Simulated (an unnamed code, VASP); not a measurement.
# ZrSe2: VASP beside the unnamed code, part 2 of 3

Aim: how closely do two programs agree when they are given the same cell, functional and k mesh? The cell is taken from a series of runs on this material, whose earlier steps may have relaxed, scaled, displaced or heated it; both programs get it as it stands.

VASP 6.6.1 and the unnamed code.

So far: Starting point; the unnamed code: zone-centre phonons, PBE, pair 1.

## (3) VASP: zone-centre phonons, PBE, pair 1

Level of this step: PBE; plane waves and PAW (Zr_sv, Se) (VASP).

The same cell, functional and mesh now go to VASP, with its own data sets.

Lines of VASP's logs that name or quote its potential files are left out.

The input, INCAR:

```
SYSTEM = ZrSe2
PREC = Accurate
ENCUT = 500
EDIFF = 1E-08
NELM = 120
ISMEAR = 0
SIGMA = 0.01
LREAL = .FALSE.
ALGO = Normal
GGA = PE
NBANDS = 18
LASPH = .TRUE.
LORBIT = 11
LWAVE = .FALSE.
LCHARG = .FALSE.
ISIF = 2
LDIPOL = .TRUE.
IDIPOL = 3
DIPOL = 0.5 0.5 0.334
LVHAR = .TRUE.
IBRION = 8
GGA_COMPAT = .FALSE.
EFERMI = MIDGAP
NELMDL = -8
KPAR = 2
```

The input, POSCAR:

```
ZrSe2
1.0
    3.7988919932      0.0000000000      0.0000000000
   -1.8994459966      3.4544338209      0.0000000000
    0.0000000000      0.0000000000     29.9272000000
Zr Se
1 2
Direct
    0.0000000000      0.0000000000      0.3341441899
    0.3302856843      0.6605713686      0.3855658694
    0.6697143157      0.3394286314      0.2827225104
```

The input, KPOINTS:

```
Automatic mesh
0
Gamma
12 12 1
0 0 0
```

PAW data sets: Zr_sv and Se (PBE family, release 64).

Command:

```sh
mpirun -np 2 vasp_std
```

Numbers of over 12 decimals in the logs are rounded to 6 here.

The log of the run:

```text
[banner, memory and clock lines left out]
running    2 mpi-ranks, on    1 nodes
 distrk:  each k-point on    1 cores,    2 groups
 distr:  one band on    1 cores,    1 groups

 POSCAR found type information on POSCAR ZrSe
 POSCAR found :  2 types and       3 ions
 LDA part: xc-table for (Slater+PW92), standard interpolation
 POSCAR, INCAR and KPOINTS ok, starting setup
 FFT: planning ... GRIDC
 FFT: planning ... GRID_SOFT
 FFT: planning ... GRID
 WAVECAR not read
 entering main loop
       N       E                     dE             d eps       ncg     rms          rms(c)
DAV:   1     0.162691157258E+03    0.16269E+03   -0.94912E+03  2020   0.918E+02
DAV:   2    -0.135099986282E+00   -0.16283E+03   -0.15819E+03  2148   0.203E+02
DAV:   3    -0.206440060170E+02   -0.20509E+02   -0.20412E+02  2804   0.662E+01
DAV:   4    -0.213875196913E+02   -0.74351E+00   -0.74238E+00  2246   0.106E+01
DAV:   5    -0.214092603186E+02   -0.21741E-01   -0.21730E-01  2454   0.175E+00
DAV:   6    -0.214096048910E+02   -0.34457E-03   -0.34453E-03  2272   0.231E-01
DAV:   7    -0.214096122118E+02   -0.73208E-05   -0.73204E-05  2416   0.317E-02
DAV:   8    -0.214096124417E+02   -0.22984E-06   -0.22971E-06  2320   0.502E-03    0.120E+01
DAV:   9    -0.195827382525E+02    0.18269E+01   -0.63713E+00  1670   0.133E+01    0.470E+00
DAV:  10    -0.195404636455E+02    0.42275E-01   -0.52247E-01  2244   0.388E+00    0.204E+00
DAV:  11    -0.195387436518E+02    0.17200E-02   -0.72825E-02  2050   0.161E+00    0.419E-01
DAV:  12    -0.195383969294E+02    0.34672E-03   -0.75703E-03  2176   0.581E-01    0.217E-01
DAV:  13    -0.195379147207E+02    0.48221E-03   -0.10125E-03  2308   0.216E-01    0.682E-02
DAV:  14    -0.195376625706E+02    0.25215E-03   -0.14255E-04  2256   0.615E-02    0.256E-02
[...]
DAV:  22    -0.195380235794E+02   -0.86662E-05   -0.33030E-07  1838   0.128E-03    0.239E-04
DAV:  23    -0.195380269050E+02   -0.33256E-05   -0.72646E-08  1944   0.590E-04    0.164E-04
DAV:  24    -0.195380294730E+02   -0.25680E-05   -0.65004E-08  1680   0.563E-04    0.568E-05
DAV:  25    -0.195380300506E+02   -0.57760E-06   -0.48879E-09  1782   0.219E-04    0.481E-05
DAV:  26    -0.195380303218E+02   -0.27118E-06   -0.34047E-10  1602   0.120E-04    0.162E-05
DAV:  27    -0.195380303609E+02   -0.39100E-07    0.13621E-09  1370   0.412E-05    0.657E-06
DAV:  28    -0.195380303793E+02   -0.18411E-07    0.14085E-09  1260   0.280E-05    0.361E-06
DAV:  29    -0.195380303823E+02   -0.30348E-08    0.14750E-09  1096   0.140E-05
   1 F= -.19538030E+02 E0= -.19538030E+02  d E =0.000000E+00
 Linear response reoptimize wavefunctions to high precision
DAV:   1    -0.195380303844E+02   -0.20323E-08    0.14813E-09  1324   0.852E-06
DAV:   2    -0.195380303844E+02   -0.81855E-11    0.14805E-09  1050   0.296E-06
DAV:   3    -0.195380303844E+02    0.11823E-10    0.14845E-09  1000   0.158E-06
 Linear response DOF=           6
 Linear response progress:
  Degree of freedom:   1/  6
       N       E                     dE             d eps       ncg     rms          rms(c)
RMM:   1    -0.713583281002E+00   -0.71358E+00    0.31855E+00  1765   0.147E+01
RMM:   2    -0.665202197650E+00    0.48381E-01   -0.21121E-01  2490   0.278E+00    0.214E-01
RMM:   3    -0.667592921725E+00   -0.23907E-02   -0.36895E-02  2935   0.841E-01    0.864E-02
RMM:   4    -0.670133499398E+00   -0.25406E-02   -0.82923E-03  3658   0.292E-01    0.563E-02
RMM:   5    -0.670433644392E+00   -0.30014E-03   -0.48395E-04  3567   0.963E-02    0.198E-02
RMM:   6    -0.670405616686E+00    0.28028E-04   -0.12071E-04  3644   0.504E-02    0.453E-03
RMM:   7    -0.670402717008E+00    0.28997E-05   -0.38723E-05  3878   0.265E-02    0.184E-03
RMM:   8    -0.670413730121E+00   -0.11013E-04   -0.20264E-05  3947   0.156E-02    0.145E-03
RMM:   9    -0.670422150048E+00   -0.84199E-05   -0.17023E-05  3875   0.103E-02    0.259E-04
RMM:  10    -0.670422270950E+00   -0.12090E-06   -0.16603E-05  4080   0.721E-03    0.183E-04
RMM:  11    -0.670422253314E+00    0.17636E-07   -0.15197E-05  4026   0.549E-03    0.310E-04
RMM:  12    -0.670422384661E+00   -0.13135E-06   -0.12897E-05  3903   0.448E-03    0.200E-04
RMM:  13    -0.670423090893E+00   -0.70623E-06   -0.11977E-05  4093   0.371E-03    0.254E-04
RMM:  14    -0.670423726707E+00   -0.63581E-06   -0.97682E-06  4144   0.313E-03    0.269E-04
[...]
RMM:   2    -0.798875810331E+00    0.29121E-01   -0.18017E-01  2578   0.243E+00    0.358E-01
RMM:   3    -0.784224393799E+00    0.14651E-01   -0.60711E-02  3036   0.101E+00    0.173E-01
RMM:   4    -0.785600214045E+00   -0.13758E-02   -0.55390E-03  3368   0.367E-01    0.868E-02
RMM:   5    -0.786764371227E+00   -0.11642E-02   -0.23822E-03  3531   0.179E-01    0.530E-02
RMM:   6    -0.787410461047E+00   -0.64609E-03   -0.35943E-04  3493   0.857E-02    0.148E-02
RMM:   7    -0.787582550233E+00   -0.17209E-03   -0.96602E-05  3710   0.412E-02    0.625E-03
RMM:   8    -0.787710192628E+00   -0.12764E-03   -0.33608E-05  3580   0.234E-02    0.293E-03
RMM:   9    -0.787763458416E+00   -0.53266E-04   -0.20139E-05  3879   0.133E-02    0.203E-03
RMM:  10    -0.787839690026E+00   -0.76232E-04   -0.27781E-05  3579   0.110E-02    0.104E-03
RMM:  11    -0.787878296633E+00   -0.38607E-04   -0.23501E-05  3749   0.745E-03    0.519E-04
[...]
RMM:  35    -0.787862060156E+00   -0.65969E-08   -0.46047E-06  3059   0.478E-04    0.137E-04
RMM:  36    -0.787862050090E+00    0.10066E-07   -0.43046E-06  3285   0.447E-04    0.146E-04
RMM:  37    -0.787862051465E+00   -0.13745E-08   -0.40469E-06  2958   0.417E-04    0.155E-04
RMM:  38    -0.787862051898E+00   -0.43302E-09   -0.38115E-06  2977   0.390E-04    0.164E-04
 first order change of Fermi-energy   0.20504E+00
 force on displaced ion       1 direction 3 :   0.000   0.894 -34.920
 Linear response progress:
  Degree of freedom:   4/  6
       N       E                     dE             d eps       ncg     rms          rms(c)
RMM:   1    -0.868894345391E-01   -0.86889E-01   -0.16447E-02  6786   0.130E+00
RMM:   2    -0.800251187017E-01    0.68643E-02   -0.78677E-03  5189   0.399E-01    0.897E-02
RMM:   3    -0.804022315028E-01   -0.37711E-03   -0.11311E-03  5729   0.136E-01    0.518E-02
[... 11 lines left out ...]
RMM:  15    -0.809279194641E-01   -0.15254E-07    0.21560E-07  7274   0.478E-05    0.622E-06
RMM:  16    -0.809279360654E-01   -0.16601E-07   -0.10146E-07  7001   0.286E-05    0.296E-06
RMM:  17    -0.809279380263E-01   -0.19608E-08    0.66425E-08  6951   0.191E-05    0.173E-06
 first order change of Fermi-energy  -0.55599E-03
 force on displaced ion       2 direction 1 :  -3.344   0.007  -0.001
 Linear response progress:
  Degree of freedom:   5/  6
       N       E                     dE             d eps       ncg     rms          rms(c)
RMM:   1    -0.881751642211E-01   -0.88175E-01   -0.16466E-02  3974   0.129E+00
RMM:   2    -0.810872695608E-01    0.70879E-02   -0.75003E-03  3024   0.396E-01    0.916E-02
RMM:   3    -0.814598646623E-01   -0.37260E-03   -0.11257E-03  3312   0.138E-01    0.526E-02
RMM:   4    -0.819350971188E-01   -0.47523E-03   -0.35488E-04  3244   0.839E-02    0.119E-02
RMM:   5    -0.819651750242E-01   -0.30078E-04   -0.10880E-04  3657   0.344E-02    0.713E-03
RMM:   6    -0.819692356743E-01   -0.40607E-05   -0.20499E-05  3713   0.153E-02    0.292E-03
RMM:   7    -0.819827761144E-01   -0.13540E-04   -0.59630E-06  3779   0.737E-03    0.137E-03
RMM:   8    -0.819840253139E-01   -0.12492E-05   -0.43269E-06  3961   0.371E-03    0.572E-04
RMM:   9    -0.819861780576E-01   -0.21527E-05    0.39295E-06  4019   0.205E-03    0.213E-04
RMM:  10    -0.819864902006E-01   -0.31214E-06   -0.17156E-06  4026   0.108E-03    0.883E-05
RMM:  11    -0.819863944230E-01    0.95778E-07    0.19097E-06  4164   0.567E-04    0.465E-05
RMM:  12    -0.819866318087E-01   -0.23739E-06   -0.11069E-06  4020   0.329E-04    0.474E-05
RMM:  13    -0.819864201468E-01    0.21166E-06    0.60388E-07  4074   0.191E-04    0.858E-06
RMM:  14    -0.819864253204E-01   -0.51735E-08   -0.47921E-07  4206   0.108E-04    0.130E-05
RMM:  15    -0.819865375291E-01   -0.11221E-06    0.16302E-07  3735   0.756E-05    0.186E-05
RMM:  16    -0.819865105052E-01    0.27024E-07   -0.16931E-08  3950   0.456E-05    0.691E-06
RMM:  17    -0.819865031741E-01    0.73311E-08    0.35987E-08  3970   0.305E-05    0.564E-06
 first order change of Fermi-energy   0.16578E+00
 force on displaced ion       2 direction 2 :  -0.000  -3.157   0.441
 Linear response progress:
  Degree of freedom:   6/  6
       N       E                     dE             d eps       ncg     rms          rms(c)
RMM:   1    -0.135183889957E+00   -0.13518E+00   -0.92807E-02  4101   0.154E+00
RMM:   2    -0.108845104875E+00    0.26339E-01   -0.13856E-02  3128   0.553E-01    0.171E-01
RMM:   3    -0.106887766579E+00    0.19573E-02   -0.49215E-03  2939   0.248E-01    0.106E-01
RMM:   4    -0.106938511786E+00   -0.50745E-04   -0.48470E-04  3358   0.899E-02    0.596E-02
RMM:   5    -0.107157384366E+00   -0.21887E-03   -0.15850E-04  3487   0.514E-02    0.112E-02
RMM:   6    -0.107253799941E+00   -0.96416E-04   -0.54306E-05  3909   0.246E-02    0.588E-03
RMM:   7    -0.107284469981E+00   -0.30670E-04   -0.72736E-06  3825   0.126E-02    0.348E-03
RMM:   8    -0.107332582151E+00   -0.48112E-04   -0.13445E-06  3736   0.745E-03    0.146E-03
RMM:   9    -0.107359538941E+00   -0.26957E-04   -0.67274E-06  3867   0.431E-03    0.815E-04
RMM:  10    -0.107388426461E+00   -0.28888E-04    0.27938E-06  3573   0.324E-03    0.406E-04
RMM:  11    -0.107398850244E+00   -0.10424E-04    0.43577E-08  3877   0.185E-03    0.263E-04
RMM:  12    -0.107404707775E+00   -0.58575E-05    0.16615E-06  3827   0.123E-03    0.163E-04
RMM:  13    -0.107405715554E+00   -0.10078E-05    0.88492E-07  3724   0.104E-03    0.110E-04
RMM:  14    -0.107405556019E+00    0.15954E-06    0.18031E-06  3899   0.655E-04    0.623E-05
[...]
RMM:  19    -0.107402524429E+00    0.80014E-07    0.37346E-08  3953   0.445E-05    0.285E-06
RMM:  20    -0.107402506426E+00    0.18002E-07    0.10650E-07  4083   0.284E-05    0.170E-06
RMM:  21    -0.107402547644E+00   -0.41218E-07    0.38119E-08  3912   0.195E-05    0.833E-07
RMM:  22    -0.107402584701E+00   -0.37057E-07    0.74019E-09  4070   0.145E-05    0.576E-07
RMM:  23    -0.107402659016E+00   -0.74315E-07   -0.53382E-08  3574   0.131E-05    0.516E-07
RMM:  24    -0.107402696299E+00   -0.37283E-07    0.70211E-09  3709   0.112E-05    0.313E-07
RMM:  25    -0.107402713016E+00   -0.16717E-07   -0.87568E-08  3363   0.104E-05    0.120E-07
RMM:  26    -0.107402713883E+00   -0.86718E-09    0.26919E-08  2920   0.990E-06    0.508E-08
 first order change of Fermi-energy  -0.14683E+00
 force on displaced ion       2 direction 3 :  -0.000   0.481  -1.634
 Linear response finished
```

Hardware: 2 MPI ranks of Intel Xeon Platinum 8559C (Emerald Rapids), shared host.

Parts of OUTCAR (step 3):

```text
ion  position               nearest neighbor table
   1  0.000  0.000  0.334-   2 2.71   2 2.71   3 2.71   3 2.71   2 2.75   3 2.75
   2  0.330  0.661  0.386-   1 2.71   1 2.71   1 2.75
   3  0.670  0.339  0.283-   1 2.71   1 2.71   1 2.75

  LATTYP: Found a base centered orthorhombic cell.
 ALAT       =     3.7988919932
 B/A-ratio  =     1.8186533479
 C/A-ratio  =     7.8778759843

 Subroutine GETGRP returns: Found  4 space group operations
 (whereof  2 operations were pure point group operations)

The static configuration has the point symmetry C_1h.
 The point group associated with its full space group is C_2h.

 Found     43 irreducible k-points:

   k-points           NKPTS =     43   k-points in BZ     NKDIM =     43   number of bands    NBANDS=     18

   dimension x,y,z NGX =    28 NGY =   30 NGZ =  224
   dimension x,y,z NGXF=    56 NGYF=   60 NGZF=  448

   ENCUT  =  500.0 eV  36.75 Ry    6.06 a.u.   6.93  7.19 54.56*2*pi/ulx,y,z

   NELECT =      24.0000    total number of electrons

 k-points in reciprocal lattice and weights: Automatic mesh
   0.00000000  0.00000000  0.00000000       0.007
   0.08333333  0.00000000  0.00000000       0.028
   0.16666667  0.00000000  0.00000000       0.028
   0.25000000  0.00000000  0.00000000       0.028
   0.33333333 -0.00000000  0.00000000       0.028
   0.41666667  0.00000000  0.00000000       0.028
   0.50000000  0.00000000  0.00000000       0.014
   0.00000000  0.08333333  0.00000000       0.014
   0.08333333  0.08333333  0.00000000       0.028
[...]
0.16666667  0.41666667  0.00000000       0.014
   0.00000000  0.50000000  0.00000000       0.007

 dipolmoment           0.000000      0.000000      0.000000 electrons x Angstroem

 average (electrostatic) potential at core
       1 -88.3550       2 -61.2180       3 -61.2180

  Total       -0.3778202     -2.2962925      0.0349228      0.0000000     -0.0032186      0.0000000
  in kB       -1.5413308     -9.3678060      0.1424687      0.0000000     -0.0131303      0.0000000
  external PRESSURE =      -3.5888894 kB  Pullay stress =       0.0000000 kB

  energy-cutoff  :      500.00
  volume of cell :      392.74
      direct lattice vectors                 reciprocal lattice vectors
     3.798891993  0.000000000  0.000000000     0.263234649  0.144741519  0.000000000
    -1.899445997  3.454433821  0.000000000     0.000000000  0.289483039  0.000000000
     0.000000000  0.000000000 29.927200000     0.000000000  0.000000000  0.033414419

 POSITION                                       TOTAL-FORCE (eV/Angst)
 -----------------------------------------------------------------------------------
      0.00000      0.00000     10.00000         0.000000      0.000000      0.000000
      0.00000      2.28190     11.53891         0.000000     -0.001058      0.014482
      1.89945      1.17253      8.46109        -0.000000      0.001058     -0.014482
 -----------------------------------------------------------------------------------
    total drift:                                0.000001      0.000001      0.000005

 Eigenvectors and eigenvalues of the dynamical matrix
 ----------------------------------------------------

   1 f  =    9.930577 THz    62.395654 2PiTHz  331.248383 cm-1    41.069547 meV
             X         Y         Z           dx          dy          dz
      0.000000  0.000000 10.000000     0.000000    0.031969   -0.978583
      0.000000  2.281900 11.538907     0.000000   -0.017001    0.142785
      1.899446  1.172534  8.461093    -0.000000   -0.017001    0.142785

   2 f  =    5.288666 THz    33.229670 2PiTHz  176.410919 cm-1    21.872157 meV
             X         Y         Z           dx          dy          dz
      0.000000  0.000000 10.000000    -0.000000    0.000000   -0.000000
      0.000000  2.281900 11.538907    -0.000000    0.078100   -0.702780
      1.899446  1.172534  8.461093     0.000000   -0.078100    0.702780

   3 f  =    4.224850 THz    26.545515 2PiTHz  140.925825 cm-1    17.472568 meV
             X         Y         Z           dx          dy          dz
      0.000000  0.000000 10.000000     0.000000   -0.000000   -0.000000
      0.000000  2.281900 11.538907    -0.707107   -0.000000    0.000000
      1.899446  1.172534  8.461093     0.707107   -0.000000   -0.000000

   4 f  =    4.084135 THz    25.661377 2PiTHz  136.232080 cm-1    16.890618 meV
             X         Y         Z           dx          dy          dz
      0.000000  0.000000 10.000000     0.000000    0.000000    0.000000
      0.000000  2.281900 11.538907     0.000000   -0.702780   -0.078100
      1.899446  1.172534  8.461093    -0.000000    0.702780    0.078100

   5 f  =    2.839609 THz    17.841789 2PiTHz   94.719157 cm-1    11.743673 meV
             X         Y         Z           dx          dy          dz
      0.000000  0.000000 10.000000     0.803969   -0.000000   -0.000000
      0.000000  2.281900 11.538907    -0.420496    0.000000   -0.000000
      1.899446  1.172534  8.461093    -0.420496    0.000000    0.000000

   6 f  =    2.724207 THz    17.116700 2PiTHz   90.869779 cm-1    11.266412 meV
             X         Y         Z           dx          dy          dz
      0.000000  0.000000 10.000000     0.000000    0.793653    0.052467
      0.000000  2.281900 11.538907    -0.000000   -0.426696    0.040138
      1.899446  1.172534  8.461093    -0.000000   -0.426696    0.040138

   7 f/i=    0.000404 THz     0.002539 2PiTHz    0.013481 cm-1     0.001671 meV
             X         Y         Z           dx          dy          dz
      0.000000  0.000000 10.000000    -0.000000    0.605221    0.000293
      0.000000  2.281900 11.538907    -0.000000    0.562898    0.000273
      1.899446  1.172534  8.461093    -0.000000    0.562898    0.000273

   8 f/i=    0.037026 THz     0.232641 2PiTHz    1.235051 cm-1     0.153127 meV
             X         Y         Z           dx          dy          dz
      0.000000  0.000000 10.000000     0.594671    0.000000    0.000000
      0.000000  2.281900 11.538907     0.568492    0.000000    0.000000
      1.899446  1.172534  8.461093     0.568492    0.000000    0.000000

   9 f/i=    4.771437 THz    29.979821 2PiTHz  159.157999 cm-1    19.733068 meV
             X         Y         Z           dx          dy          dz
      0.000000  0.000000 10.000000    -0.000000    0.052918   -0.199053
      0.000000  2.281900 11.538907    -0.000000   -0.028060   -0.691376
      1.899446  1.172534  8.461093    -0.000000   -0.028060   -0.691376

 ELASTIC MODULI CONTR FROM IONIC RELAXATION (kBar)
 Direction    XX          YY          ZZ          XY          YZ          ZX
 --------------------------------------------------------------------------------
 XX         -73.9431    -55.8263   -105.2802      0.0000     38.3236     -0.0000
 YY         -55.8263    -65.6389   -102.9798     -0.0000    -18.1027      0.0000
 ZZ        -105.2802   -102.9798   -173.3961     -0.0000      7.5212      0.0000
 XY           0.0000     -0.0000     -0.0000    -15.4490     -0.0000     39.7515
 YZ          38.3236    -18.1027      7.5212     -0.0000   -114.0467      0.0000
 ZX          -0.0000      0.0000      0.0000     39.7515      0.0000   -102.2838
 --------------------------------------------------------------------------------

 vacuum level on the upper side and lower side of the slab         1.950         1.950
```

The gap is read on the k-mesh alone, so it is an upper bound where the band edges lie off the mesh. Energies printed during the response cycles are not total energies of the cell.

## (4) Comparison

Known differences besides the potentials themselves: fixed occupations in the unnamed code, narrow Gaussian smearing in VASP; the unnamed code cuts the interaction across the vacuum, VASP repeats the sheet with a dipole correction (LDIPOL); the data sets hold 44 valence electrons in the unnamed code (on its PAW soft_1 files) and 24 in VASP; the cutoff is 420 eV in the unnamed code and 500 eV in VASP. Total energies have different zeros and are not compared.

The two programs side by side:

| quantity | unnamed code | VASP | difference |
| --- | --- | --- | --- |
| frequency 1 of the sorted lists (cm⁻¹) | 0.0 | -159.2 | +159.2 |

That frequency is where the two lists differ most. Here are all the zone-centre modes by rising frequency (cm⁻¹; imaginary ones negative). Three are rigid translations and should lie at zero:

| program | modes |
| --- | --- |
| unnamed code | 0.0, 0.0, 0.0, 87.3, 92.2, 135.9, 140.4, 176.0, 235.3 |
| VASP | -159.2, -1.2, 0.0, 90.9, 94.7, 136.2, 140.9, 176.4, 331.2 |

Not compared: the zone-centre modes one by one (VASP has an acoustic mode far from zero). Where the cell holds vacuum, a pressure given here is an average over it and none of the material.

## Correction: the dipole correction in a response run

The input of VASP's phonon run in step 3 combines linear response (IBRION = 8) with the dipole correction (LDIPOL). VASP doesn't warn of that, but in this version the combination can spoil the modes that move atoms along the normal. The modes show it: a free slab can be moved in any direction at no cost, so three of them must be zero, yet only two lie within 10 cm⁻¹ of zero.

The rerun leaves the dipole correction out. Changes to INCAR:

```diff
-LDIPOL = .TRUE.
-IDIPOL = 3
-DIPOL = 0.5 0.5 0.334
-LVHAR = .TRUE.
-KPAR = 2
+KPAR = 8
```

KPAR shares the k points among the ranks. Before and after:

| run | LDIPOL |
| --- | --- |
| first run | on |
| rerun | off |
| finite displacements | on |

The modes in cm⁻¹, with imaginary ones negative and each column sorted, so that a row need not be the same vibration throughout:

| no. | first run | rerun | finite displacements | unnamed code, unchanged |
| --- | --- | --- | --- | --- |
| 1 | -159.2 | -0.2 | -0.1 | 0.0 |
| 2 | -1.2 | 0.0 | -0.1 | 0.0 |
| 3 | 0.0 | 0.0 | 0.0 | 0.0 |
| 4 | 90.9 | 88.2 | 88.1 | 87.3 |
| 5 | 94.7 | 93.1 | 93.3 | 92.2 |
| 6 | 136.2 | 136.2 | 136.3 | 135.9 |
| 7 | 140.9 | 140.9 | 140.9 | 140.4 |
| 8 | 176.4 | 176.3 | 176.3 | 176.0 |
| 9 | 331.2 | 235.3 | 235.8 | 235.3 |

Finite displacements (IBRION = 6) are an independent check, and do work with the dipole correction. Row by row, the rerun and that check differ by at most 0.5 cm⁻¹. The first run was on 2 MPI ranks of Intel Xeon Platinum 8559C (Emerald Rapids), shared host. The new runs used another build of VASP 6.6.1, on 8 MPI ranks of AMD EPYC (Zen 4) in a virtual machine, shared host.

Row by row, the first run and the rerun differ most at no. 1 (-159.2 against -0.2 cm⁻¹) and no. 9 (331.2 against 235.3 cm⁻¹). Row by row, the rerun and the unnamed code differ by at most 1.0 cm⁻¹. The new values replace the first ones. The other numbers above are still those of the first settings.

(Part 2 of 3 ends here.)

[Lines on the potential files, build, host, timing and source positions are cut from VASP's logs without a mark.]

[Logs are printed without paths, hosts, clocks, repeated set-up lines and the standing remarks that a program may print on its own settings, such as how far it seeks lower states.]

[Hosts, paths, dates, database ids (printed as entryN), source tags and the programs' standing remarks are cut or masked in the printed files.]

[VASP runs that did not converge can be left out without a line of their own.]
